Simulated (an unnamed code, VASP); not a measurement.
# Cross-check of Te2Mo between VASP and the unnamed code

Aim: how closely do two programs agree when they are given the same cell, functional and k mesh? The cell is taken from a series of runs on this material, whose earlier steps may have relaxed, scaled, displaced or heated it; both programs get it as it stands.

Main program and level: unnamed code; plane waves, with VASP 6.6.1 beside it; PBEsol.

## 1. Starting point

The cell holds 3 atoms: 1 Mo and 2 Te. Cell: a = 3.361 Å, b = 3.413 Å, c = 30.424 Å, α = 90.0°, β = 90.0°, γ = 119.5°. Vacuum lies along c.

## 2. VASP: zone-centre phonons, PBEsol

Second derivatives magnify differences that forces hide, and they need a tight electronic threshold.

Lines of VASP's logs that name or quote its potential files are left out.

The input, INCAR:

```
SYSTEM = Te2Mo
PREC = Accurate
ENCUT = 500
EDIFF = 1E-08
NELM = 120
ISMEAR = 1
SIGMA = 0.2
LREAL = .FALSE.
ALGO = Normal
GGA = PS
NBANDS = 19
LASPH = .TRUE.
LORBIT = 11
LWAVE = .FALSE.
LCHARG = .FALSE.
ISIF = 2
LDIPOL = .TRUE.
IDIPOL = 3
DIPOL = 0.5 0.5 0.329
LVHAR = .TRUE.
IBRION = 8
GGA_COMPAT = .FALSE.
NELMDL = -8
KPAR = 2
```

The input, POSCAR:

```
Te2Mo
1.0
    3.3610107705      0.0000000000      0.0000000000
   -1.6805053853      2.9701231731      0.0000000000
    0.0000000000      0.0000000000     30.4240000000
Mo Te
1 2
Direct
    0.0000000000      0.0000000000      0.3286878780
    0.3312066693      0.6624133386      0.3904760147
    0.6687933307      0.3375866614      0.2668997413
```

The input, KPOINTS:

```
Automatic mesh
0
Gamma
15 15 1
0 0 0
```

Potentials, in the order of the species: Mo_sv and Te (PBE family, release 64).

Command:

```sh
$ mpirun -np 2 vasp_std
```

Numbers of over 12 decimals in the logs are rounded to 6 here.

The log of the run:

```text
[banner, memory and clock lines left out]
running    2 mpi-ranks, on    1 nodes
 distrk:  each k-point on    1 cores,    2 groups
 distr:  one band on    1 cores,    1 groups

 POSCAR found type information on POSCAR MoTe
 POSCAR found :  2 types and       3 ions
|                                                                             |
|               ----> ADVICE to this user running VASP <----                  |
|                                                                             |
|     You enforced a specific xc type in the INCAR file but a different       |
|     [... a line on the potential file left out ...]
|     I HOPE YOU KNOW WHAT YOU ARE DOING!                                     |
|                                                                             |

 LDA part: xc-table for (Slater+PW92), standard interpolation
 POSCAR, INCAR and KPOINTS ok, starting setup
 FFT: planning ... GRIDC
 FFT: planning ... GRID_SOFT
 FFT: planning ... GRID
 WAVECAR not read
 entering main loop
       N       E                     dE             d eps       ncg     rms          rms(c)
DAV:   1     0.129497506765E+03    0.12950E+03   -0.12080E+04  3456   0.972E+02
DAV:   2    -0.965140237880E+01   -0.13915E+03   -0.13695E+03  3440   0.195E+02
DAV:   3    -0.196357278358E+02   -0.99843E+01   -0.98659E+01  3427   0.462E+01
DAV:   4    -0.198391555923E+02   -0.20343E+00   -0.20276E+00  3621   0.668E+00
DAV:   5    -0.198414418851E+02   -0.22863E-02   -0.22839E-02  3372   0.783E-01
DAV:   6    -0.198415001128E+02   -0.58228E-04   -0.58226E-04  3683   0.102E-01
DAV:   7    -0.198415008709E+02   -0.75815E-06   -0.75767E-06  3392   0.117E-02
DAV:   8    -0.198415008934E+02   -0.22451E-07   -0.22242E-07  3707   0.151E-03    0.168E+01
DAV:   9    -0.193438319761E+02    0.49767E+00   -0.35479E+00  2564   0.112E+01    0.622E+00
DAV:  10    -0.193891737430E+02   -0.45342E-01   -0.45636E+00  2619   0.937E+00    0.436E+00
DAV:  11    -0.190984813331E+02    0.29069E+00   -0.16688E+00  2556   0.622E+00    0.154E+00
DAV:  12    -0.191041378249E+02   -0.56565E-02   -0.96583E-02  2948   0.163E+00    0.987E-01
DAV:  13    -0.190958391541E+02    0.82987E-02   -0.55618E-02  2656   0.137E+00    0.201E-01
DAV:  14    -0.190957212485E+02    0.11791E-03   -0.18818E-03  2830   0.270E-01    0.118E-01
[...]
DAV:  25    -0.190964933370E+02   -0.26871E-05   -0.50616E-08  2646   0.596E-04    0.854E-04
DAV:  26    -0.190964948298E+02   -0.14928E-05   -0.19166E-08  2431   0.639E-04    0.487E-04
DAV:  27    -0.190964957787E+02   -0.94884E-06   -0.16806E-08  2528   0.624E-04    0.538E-04
DAV:  28    -0.190964960083E+02   -0.22964E-06    0.86752E-10  2203   0.184E-04    0.215E-04
DAV:  29    -0.190964961092E+02   -0.10093E-06    0.13369E-09  2083   0.155E-04    0.572E-05
DAV:  30    -0.190964961365E+02   -0.27216E-07    0.24439E-09  1913   0.677E-05    0.358E-05
DAV:  31    -0.190964961503E+02   -0.13797E-07    0.25833E-09  1778   0.286E-05    0.175E-05
DAV:  32    -0.190964961535E+02   -0.32560E-08    0.26495E-09  1669   0.185E-05
   1 F= -.19096496E+02 E0= -.19098604E+02  d E =0.632447E-02
 Linear response reoptimize wavefunctions to high precision
DAV:   1    -0.190964961546E+02   -0.11078E-08    0.26673E-09  1926   0.849E-06
DAV:   2    -0.190964961546E+02   -0.10914E-10    0.26700E-09  1523   0.293E-06
DAV:   3    -0.190964961546E+02    0.18190E-10    0.26726E-09  1486   0.156E-06
 Linear response DOF=           6
 Linear response progress:
  Degree of freedom:   1/  6
       N       E                     dE             d eps       ncg     rms          rms(c)
RMM:   1    -0.773707065662E+00   -0.77371E+00    0.42269E+00  2616   0.211E+01
RMM:   2    -0.572912239455E+00    0.20079E+00   -0.30764E-01  3694   0.377E+00    0.116E-01
RMM:   3    -0.573478418201E+00   -0.56618E-03   -0.55183E-03  4793   0.504E-01    0.584E-02
RMM:   4    -0.572827931923E+00    0.65049E-03   -0.46643E-04  5391   0.137E-01    0.242E-02
[...]
RMM:  20    -0.572713852508E+00    0.85092E-08   -0.45999E-09  3217   0.661E-06    0.202E-07
 first order change of Fermi-energy   0.54548E-03
 force on displaced ion       1 direction 1 :  -8.786   0.000   0.000
 Linear response progress:
  Degree of freedom:   2/  6
       N       E                     dE             d eps       ncg     rms          rms(c)
RMM:   1    -0.778703001418E+00   -0.77870E+00    0.41600E+00  2580   0.212E+01
RMM:   2    -0.576137759607E+00    0.20257E+00   -0.30870E-01  3704   0.384E+00    0.113E-01
RMM:   3    -0.576769906137E+00   -0.63215E-03   -0.54760E-03  4842   0.504E-01    0.580E-02
RMM:   4    -0.576149827373E+00    0.62008E-03   -0.45669E-04  5451   0.136E-01    0.236E-02
RMM:   5    -0.575981751701E+00    0.16808E-03   -0.73439E-05  5504   0.443E-02    0.586E-03
RMM:   6    -0.576008315270E+00   -0.26564E-04   -0.15969E-05  5341   0.160E-02    0.382E-03
RMM:   7    -0.576034523262E+00   -0.26208E-04   -0.75258E-06  5029   0.793E-03    0.165E-03
RMM:   8    -0.576047633551E+00   -0.13110E-04   -0.11038E-06  5273   0.379E-03    0.980E-04
RMM:   9    -0.576053985264E+00   -0.63517E-05   -0.56871E-07  5152   0.190E-03    0.265E-04
RMM:  10    -0.576051355610E+00    0.26297E-05    0.78733E-07  5232   0.104E-03    0.861E-05
RMM:  11    -0.576052255423E+00   -0.89981E-06    0.17434E-08  5512   0.532E-04    0.337E-05
[...]
RMM:   5    -0.703064222538E+00    0.12093E-03   -0.21991E-03  4955   0.169E-01    0.540E-02
RMM:   6    -0.703122232933E+00   -0.58010E-04   -0.11163E-04  5200   0.476E-02    0.468E-02
RMM:   7    -0.703219825919E+00   -0.97593E-04   -0.60379E-05  4363   0.353E-02    0.146E-02
RMM:   8    -0.703393486685E+00   -0.17366E-03   -0.45384E-05  4661   0.237E-02    0.916E-03
RMM:   9    -0.703413023685E+00   -0.19537E-04   -0.13953E-07  5422   0.722E-03    0.901E-03
RMM:  10    -0.703492244721E+00   -0.79221E-04   -0.21330E-06  4460   0.651E-03    0.454E-03
RMM:  11    -0.703619907833E+00   -0.12766E-03   -0.75168E-06  4332   0.879E-03    0.540E-03
RMM:  12    -0.703655913171E+00   -0.36005E-04   -0.10399E-06  5020   0.441E-03    0.173E-03
RMM:  13    -0.703677117453E+00   -0.21204E-04   -0.65961E-07  4564   0.355E-03    0.165E-03
RMM:  14    -0.703684172762E+00   -0.70553E-05   -0.18191E-07  4968   0.239E-03    0.233E-03
[...]
RMM:  21    -0.703656065224E+00    0.41532E-06    0.10669E-08  4711   0.555E-05    0.294E-05
RMM:  22    -0.703656171871E+00   -0.10665E-06    0.34298E-08  4857   0.196E-05    0.137E-05
RMM:  23    -0.703656319020E+00   -0.14715E-06    0.12268E-08  4768   0.144E-05    0.143E-05
RMM:  24    -0.703656533962E+00   -0.21494E-06    0.22405E-08  4743   0.869E-06    0.743E-06
RMM:  25    -0.703656858224E+00   -0.32426E-06    0.25166E-08  5017   0.919E-06    0.667E-06
RMM:  26    -0.703656991864E+00   -0.13364E-06    0.32843E-08  4761   0.468E-06    0.531E-06
RMM:  27    -0.703657021105E+00   -0.29241E-07    0.32957E-08  4065   0.342E-06    0.110E-06
RMM:  28    -0.703657023035E+00   -0.19302E-08    0.23757E-08  3383   0.233E-06    0.219E-07
 first order change of Fermi-energy   0.11361E+00
 force on displaced ion       1 direction 3 :  -0.000   0.190 -43.850
 Linear response progress:
  Degree of freedom:   4/  6
       N       E                     dE             d eps       ncg     rms          rms(c)
RMM:   1    -0.382642684518E-01   -0.38264E-01   -0.16471E-02 10571   0.907E-01
RMM:   2    -0.348737708089E-01    0.33905E-02   -0.38815E-03  7300   0.294E-01    0.676E-02
RMM:   3    -0.349278951506E-01   -0.54124E-04   -0.26422E-04  7329   0.708E-02    0.380E-02
RMM:   4    -0.349321541512E-01   -0.42590E-05   -0.20168E-05  7594   0.221E-02    0.233E-02
RMM:   5    -0.349400081346E-01   -0.78540E-05   -0.58845E-06  7194   0.149E-02    0.252E-03
RMM:   6    -0.349342571027E-01    0.57510E-05   -0.36979E-07  7825   0.378E-03    0.806E-04
RMM:   7    -0.349317206459E-01    0.25365E-05   -0.38460E-08  7710   0.101E-03    0.563E-04
RMM:   8    -0.349313417042E-01    0.37894E-06   -0.67108E-09  7355   0.404E-04    0.428E-04
RMM:   9    -0.349310980995E-01    0.24360E-06    0.10896E-10  7475   0.204E-04    0.670E-05
RMM:  10    -0.349310893473E-01    0.87523E-08    0.15709E-10  8318   0.638E-05    0.345E-05
 first order change of Fermi-energy  -0.21723E-03
 force on displaced ion       2 direction 1 :  -5.199   0.001  -0.002
 Linear response progress:
  Degree of freedom:   5/  6
       N       E                     dE             d eps       ncg     rms          rms(c)
RMM:   1    -0.389723199122E-01   -0.38972E-01   -0.15424E-02  6020   0.915E-01
RMM:   2    -0.355156573775E-01    0.34567E-02   -0.39360E-03  4113   0.294E-01    0.685E-02
RMM:   3    -0.355717940296E-01   -0.56137E-04   -0.27534E-04  4124   0.719E-02    0.388E-02
RMM:   4    -0.355772754036E-01   -0.54814E-05   -0.19272E-05  4291   0.230E-02    0.239E-02
RMM:   5    -0.355876315620E-01   -0.10356E-04   -0.90186E-06  3947   0.171E-02    0.732E-03
RMM:   6    -0.355853376837E-01    0.22939E-05   -0.69633E-07  3932   0.838E-03    0.189E-03
RMM:   7    -0.355800539993E-01    0.52837E-05   -0.10628E-07  4444   0.275E-03    0.598E-04
RMM:   8    -0.355787548265E-01    0.12992E-05   -0.22589E-08  4431   0.571E-04    0.445E-04
RMM:   9    -0.355785633668E-01    0.19146E-06   -0.35532E-09  4330   0.218E-04    0.236E-04
RMM:  10    -0.355784809211E-01    0.82446E-07   -0.82676E-09  4231   0.122E-04    0.426E-05
RMM:  11    -0.355784316508E-01    0.49270E-07   -0.15030E-09  4589   0.384E-05    0.861E-06
RMM:  12    -0.355784301172E-01    0.15336E-08   -0.30648E-10  4371   0.113E-05    0.361E-06
 first order change of Fermi-energy   0.16358E-01
 force on displaced ion       2 direction 2 :   0.000  -5.058   0.103
 Linear response progress:
  Degree of freedom:   6/  6
       N       E                     dE             d eps       ncg     rms          rms(c)
RMM:   1    -0.133253480591E+00   -0.13325E+00   -0.50762E-02  6308   0.180E+00
RMM:   2    -0.907031915949E-01    0.42550E-01   -0.15515E-02  4248   0.616E-01    0.337E-01
RMM:   3    -0.869131384032E-01    0.37901E-02   -0.29960E-02  4408   0.524E-01    0.268E-01
RMM:   4    -0.823064054870E-01    0.46067E-02   -0.27795E-03  3732   0.208E-01    0.113E-01
RMM:   5    -0.823380394224E-01   -0.31634E-04   -0.24924E-04  3912   0.721E-02    0.780E-02
RMM:   6    -0.824876034177E-01   -0.14956E-03   -0.16444E-04  3846   0.678E-02    0.387E-02
RMM:   7    -0.825129726191E-01   -0.25369E-04   -0.40347E-05  3867   0.362E-02    0.150E-02
RMM:   8    -0.825902045420E-01   -0.77232E-04   -0.76664E-06  4407   0.115E-02    0.453E-03
RMM:   9    -0.826467142679E-01   -0.56510E-04   -0.14855E-06  4125   0.411E-03    0.178E-03
RMM:  10    -0.826678352931E-01   -0.21121E-04   -0.48321E-07  4003   0.234E-03    0.100E-03
RMM:  11    -0.827170819221E-01   -0.49247E-04   -0.12073E-06  4011   0.295E-03    0.932E-04
RMM:  12    -0.827206167059E-01   -0.35348E-05   -0.26240E-07  4271   0.128E-03    0.457E-04
RMM:  13    -0.827265908431E-01   -0.59741E-05   -0.23504E-07  4208   0.109E-03    0.205E-04
RMM:  14    -0.827274501673E-01   -0.85932E-06    0.47104E-09  4704   0.773E-04    0.160E-04
RMM:  15    -0.827260510741E-01    0.13991E-05   -0.16007E-07  4409   0.565E-04    0.851E-05
RMM:  16    -0.827245928496E-01    0.14582E-05   -0.18268E-09  4408   0.252E-04    0.494E-05
RMM:  17    -0.827238530806E-01    0.73977E-06    0.43386E-08  4300   0.125E-04    0.278E-05
RMM:  18    -0.827229420831E-01    0.91100E-06    0.84197E-08  4606   0.113E-04    0.229E-05
RMM:  19    -0.827226730184E-01    0.26906E-06    0.45436E-08  4234   0.504E-05    0.104E-05
RMM:  20    -0.827226638816E-01    0.91368E-08    0.62199E-08  4221   0.153E-05    0.605E-06
 first order change of Fermi-energy  -0.17550E+00
 force on displaced ion       2 direction 3 :  -0.000   0.103  -4.471
 Linear response finished
```

From OUTCAR (step 2):

```text
ion  position               nearest neighbor table
   1  0.000  0.000  0.329-   3 2.71   2 2.71   3 2.71   2 2.71   3 2.72   2 2.72
   2  0.331  0.662  0.390-   1 2.71   1 2.71   1 2.72
   3  0.669  0.338  0.267-   1 2.71   1 2.71   1 2.72

  LATTYP: Found a base centered orthorhombic cell.
 ALAT       =     3.3610107705
 B/A-ratio  =     1.7673987832
 C/A-ratio  =     9.0520388292

 Subroutine GETGRP returns: Found  4 space group operations
 (whereof  2 operations were pure point group operations)

The static configuration has the point symmetry C_1h.
 The point group associated with its full space group is C_2h.

 Found     64 irreducible k-points:

   k-points           NKPTS =     64   k-points in BZ     NKDIM =     64   number of bands    NBANDS=     19

   dimension x,y,z NGX =    28 NGY =   28 NGZ =  224
   dimension x,y,z NGXF=    56 NGYF=   56 NGZF=  448

   ENCUT  =  500.0 eV  36.75 Ry    6.06 a.u.   6.13  6.22 55.47*2*pi/ulx,y,z

   NELECT =      26.0000    total number of electrons

 k-points in reciprocal lattice and weights: Automatic mesh
   0.00000000  0.00000000  0.00000000       0.004
   0.06666667  0.00000000  0.00000000       0.018
   0.13333333  0.00000000  0.00000000       0.018
   0.20000000 -0.00000000  0.00000000       0.018
   0.26666667  0.00000000  0.00000000       0.018
   0.33333333  0.00000000  0.00000000       0.018
   0.40000000  0.00000000  0.00000000       0.018
   0.46666667  0.00000000  0.00000000       0.018
   0.00000000  0.06666667  0.00000000       0.009
[...]
0.00000000  0.46666667  0.00000000       0.009
   0.06666667  0.46666667  0.00000000       0.009

 dipolmoment           0.000000      0.000000      0.000000 electrons x Angstroem

 average (electrostatic) potential at core
       1 -82.8173       2 -95.6800       3 -95.6800

  Total        1.4454743      0.0321493      0.0968221     -0.0000000      0.0007394     -0.0000000
  in kB        7.6253586      0.1695980      0.5107686     -0.0000000      0.0039003     -0.0000000
  external PRESSURE =       2.7685751 kB  Pullay stress =       0.0000000 kB

  energy-cutoff  :      500.00
  volume of cell :      303.71
      direct lattice vectors                 reciprocal lattice vectors
     3.361010771  0.000000000  0.000000000     0.297529543  0.168343187  0.000000000
    -1.680505385  2.970123173  0.000000000     0.000000000  0.336686374  0.000000000
     0.000000000  0.000000000 30.424000000     0.000000000  0.000000000  0.032868788

 POSITION                                       TOTAL-FORCE (eV/Angst)
 -----------------------------------------------------------------------------------
      0.00000      0.00000     10.00000         0.000000      0.000000      0.000000
     -0.00000      1.96745     11.87984        -0.000000      0.000354      0.028099
      1.68051      1.00267      8.12016         0.000000     -0.000354     -0.028099
 -----------------------------------------------------------------------------------
    total drift:                               -0.000000     -0.000001      0.000045

 Eigenvectors and eigenvalues of the dynamical matrix
 ----------------------------------------------------

   1 f  =   10.866265 THz    68.274757 2PiTHz  362.459588 cm-1    44.939241 meV
             X         Y         Z           dx          dy          dz
      0.000000  0.000000 10.000000     0.000000   -0.006192    0.975514
     -0.000000  1.967449 11.879842    -0.000000    0.002765   -0.155434
      1.680505  1.002674  8.120158    -0.000000    0.002765   -0.155434

   2 f  =    5.550316 THz    34.873664 2PiTHz  185.138613 cm-1    22.954252 meV
             X         Y         Z           dx          dy          dz
      0.000000  0.000000 10.000000     0.852371   -0.000000   -0.000000
     -0.000000  1.967449 11.879842    -0.369773    0.000000   -0.000000
      1.680505  1.002674  8.120158    -0.369773    0.000000   -0.000000

   3 f  =    5.433153 THz    34.137505 2PiTHz  181.230464 cm-1    22.469704 meV
             X         Y         Z           dx          dy          dz
      0.000000  0.000000 10.000000    -0.000000   -0.852653   -0.008326
     -0.000000  1.967449 11.879842     0.000000    0.369392   -0.002572
      1.680505  1.002674  8.120158     0.000000    0.369392   -0.002572

   4 f  =    4.946836 THz    31.081888 2PiTHz  165.008691 cm-1    20.458461 meV
             X         Y         Z           dx          dy          dz
      0.000000  0.000000 10.000000     0.000000   -0.000000   -0.000000
     -0.000000  1.967449 11.879842     0.000000   -0.010533    0.707028
      1.680505  1.002674  8.120158    -0.000000    0.010533   -0.707028

   5 f  =    3.389864 THz    21.299141 2PiTHz  113.073680 cm-1    14.019343 meV
             X         Y         Z           dx          dy          dz
      0.000000  0.000000 10.000000    -0.000000    0.000000    0.000000
     -0.000000  1.967449 11.879842    -0.707107    0.000000    0.000000
      1.680505  1.002674  8.120158     0.707107   -0.000000   -0.000000

   6 f  =    3.363707 THz    21.134794 2PiTHz  112.201184 cm-1    13.911168 meV
             X         Y         Z           dx          dy          dz
      0.000000  0.000000 10.000000     0.000000   -0.000000    0.000000
     -0.000000  1.967449 11.879842    -0.000000   -0.707028   -0.010533
      1.680505  1.002674  8.120158     0.000000    0.707028    0.010533

   7 f/i=    0.001489 THz     0.009357 2PiTHz    0.049675 cm-1     0.006159 meV
             X         Y         Z           dx          dy          dz
      0.000000  0.000000 10.000000     0.522937    0.000000   -0.000000
     -0.000000  1.967449 11.879842     0.602717    0.000000   -0.000000
      1.680505  1.002674  8.120158     0.602717    0.000000   -0.000000

   8 f/i=    0.001824 THz     0.011463 2PiTHz    0.060854 cm-1     0.007545 meV
             X         Y         Z           dx          dy          dz
      0.000000  0.000000 10.000000    -0.000000    0.522422   -0.000162
     -0.000000  1.967449 11.879842    -0.000000    0.602941   -0.000187
      1.680505  1.002674  8.120158    -0.000000    0.602941   -0.000187

   9 f/i=    3.702715 THz    23.264842 2PiTHz  123.509262 cm-1    15.313190 meV
             X         Y         Z           dx          dy          dz
      0.000000  0.000000 10.000000     0.000000   -0.004433    0.219781
     -0.000000  1.967449 11.879842    -0.000000    0.002164    0.689807
      1.680505  1.002674  8.120158    -0.000000    0.002164    0.689807

 ELASTIC MODULI CONTR FROM IONIC RELAXATION (kBar)
 Direction    XX          YY          ZZ          XY          YZ          ZX
 --------------------------------------------------------------------------------
 XX        -101.9604    -58.5305   -195.8671      0.0000     71.7897     -0.0000
 YY         -58.5305   -104.2011   -200.7322      0.0000    -66.2017      0.0000
 ZZ        -195.8671   -200.7322   -486.6841      0.0000      3.5786     -0.0000
 XY           0.0000      0.0000      0.0000    -23.0006      0.0000     64.8651
 YZ          71.7897    -66.2017      3.5786      0.0000   -213.9631      0.0000
 ZX          -0.0000      0.0000     -0.0000     64.8651      0.0000   -182.9292
 --------------------------------------------------------------------------------

 vacuum level on the upper side and lower side of the slab         3.154         3.154
```

This run has no spin polarisation, so a moment on Mo, if there is one, isn't seen. Energies printed during the response cycles are not total energies of the cell. The PAW data sets were made with PBE, which is usual practice but a small mismatch for other functionals.

## Correction: the dipole correction in a response run

The input of VASP's phonon run in step 2 combines linear response (IBRION = 8) with the dipole correction (LDIPOL). VASP doesn't warn of that, but in this version the combination can spoil the modes that move atoms along the normal. The modes show it: a free slab can be moved in any direction at no cost, so three of them must be zero, yet only two lie within 10 cm⁻¹ of zero.

The rerun leaves the dipole correction out. Changes to INCAR:

```diff
-LDIPOL = .TRUE.
-IDIPOL = 3
-DIPOL = 0.5 0.5 0.329
-LVHAR = .TRUE.
-KPAR = 2
+KPAR = 8
```

KPAR shares the k points among the ranks. The runs of the test:

| run | LDIPOL |
| --- | --- |
| first run | on |
| rerun | off |
| finite displacements | on |

The modes in cm⁻¹, with imaginary ones negative and each column sorted, so that a row need not be the same vibration throughout:

| no. | first run | rerun | finite displacements |
| --- | --- | --- | --- |
| 1 | -123.5 | -0.1 | 0.0 |
| 2 | -0.1 | 0.0 | 0.0 |
| 3 | 0.0 | 0.0 | 0.0 |
| 4 | 112.2 | 112.2 | 112.2 |
| 5 | 113.1 | 113.1 | 113.0 |
| 6 | 165.0 | 165.0 | 164.9 |
| 7 | 181.2 | 181.2 | 181.2 |
| 8 | 185.1 | 185.1 | 185.2 |
| 9 | 362.5 | 250.7 | 248.9 |

Finite displacements (IBRION = 6) are an independent check, and do work with the dipole correction. Row by row, the rerun and that check differ by at most 1.8 cm⁻¹. The first run was on 2 MPI ranks of Intel Xeon Platinum 8488C (Sapphire Rapids), shared host. The new runs used another build of VASP 6.6.1, on 8 MPI ranks of AMD EPYC (Zen 3) in a virtual machine, shared host.

Row by row, the first run and the rerun differ most at no. 1 (-123.5 against -0.1 cm⁻¹) and no. 9 (362.5 against 250.7 cm⁻¹). The new values replace the first ones. The other numbers above are still those of the first settings.

[end of part 1 of 2]

[Lines on the potential files, build, host, timing and source positions are cut from VASP's logs without a mark.]

[Logs are printed without paths, hosts, clocks, repeated set-up lines and the standing remarks that a program may print on its own settings, such as how far it seeks lower states.]

[Hosts, paths, dates, database ids (printed as entryN), source tags and the programs' standing remarks are cut or masked in the printed files.]

[VASP runs that did not converge can be left out without a line of their own.]
